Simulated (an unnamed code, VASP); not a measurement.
One calculation of Si3Ge, two programs

```
Si Ge
1.0
     2.71181    0.00000    0.00000
    -1.35590    2.34850    0.00000
     0.00000    0.00000   10.18619
Si Ge
3 1
Direct
  0.00000 0.00000 0.00000
  0.00000 0.00000 0.25000
  0.00000 0.00000 0.75000
  0.00000 0.00000 0.50000
```

Alike in both runs: task relaxation of cell and atoms; functional PBE; k mesh 6 × 6 × 2; occupations gaussian, width 0.1 eV; no spin polarisation.

|  | VASP | unnamed code |
| --- | --- | --- |
| version | VASP 6.6.1 | unnamed code |
| potentials or method | VASP PAW PBE potentials, release 64 (Si, Ge_d), cutoff 500 eV | scalar-relativistic, plane waves, PAW |
| valence electrons in the cell | 26 | 26 |

```csv
,VASP,unnamed code,unnamed code less VASP
"gap on the k mesh at the Fermi level, each at its own relaxed structure (eV)",none,none,-
relaxed volume (Å³/atom),16.28,16.47,+0.190
relaxed cell length with the largest relative difference (Å),2.652,2.664,+0.0114
```

A gap of «none» marks a metal or a gap that the smearing closes.

The k mesh is coarse, so the values compare programs but aren't converged. Noted on VASP's run: too few bands were computed for a metal, which may touch its energy and stress.

How long it took:

- unnamed code: 9 s of wall time on 1 thread of an Intel Xeon at 2.7 GHz, started by `dft run input.yaml --threads 1 --pin off --max-ram 2560MiB --backend cpu --events-out ev --progress --plain --runs-dir out`.

Each time is that of a single run on a host shared with other jobs, which can slow it. The unnamed code's time covers its whole relaxation, of 6 steps. The unnamed code was a development build. These times show the scale of the cost.

Refining the calculation:

The output of the VASP run above holds a warning:

```
Your highest band is occupied at some k-points! Unless you are
performing a calculation for an insulator or semiconductor, without
unoccupied bands, you have included TOO FEW BANDS!! Please increase
the parameter NBANDS in file INCAR to ensure that the highest band
is unoccupied at all k-points. It is always recommended to include
a few unoccupied bands to accelerate the convergence of
molecular-dynamics runs (even for insulators or semiconductors),
since the presence of unoccupied bands improves wavefunction
prediction and helps to suppress 'band-crossings'.
```

With 17 bands the highest one wasn't always empty. A run without an empty band can't tell whether further states should be occupied, and if they should, its results are off.

The run was repeated with this line in the INCAR, all else as before:

```
NBANDS = 24
```

The warning no longer appears.

|  | first run | second run |
| --- | --- | --- |
| energy per atom, σ → 0 (eV) | -4.8325 | -4.8389 |
| relaxed volume per atom (Å³) | 16.28 | 16.46 |
| relaxed length of the first cell vector (Å) | 2.652 | 2.663 |

With the change the energy per atom falls by 0.0064 eV and the relaxed volume per atom grows by 0.18 Å³ (1.1 %). A relaxation stops anywhere within its force threshold, so in a soft cell part of that change may come from there. As far as this setting goes, the second run's values are the better ones. But the second run ends far from its input cell, whose plane waves it kept, so it should be relaxed again from there. The other settings and the input cell are as before, and weren't tested.

Both runs used VASP 6.6.1, the later one in a build with local bug fixes that don't change this comparison.
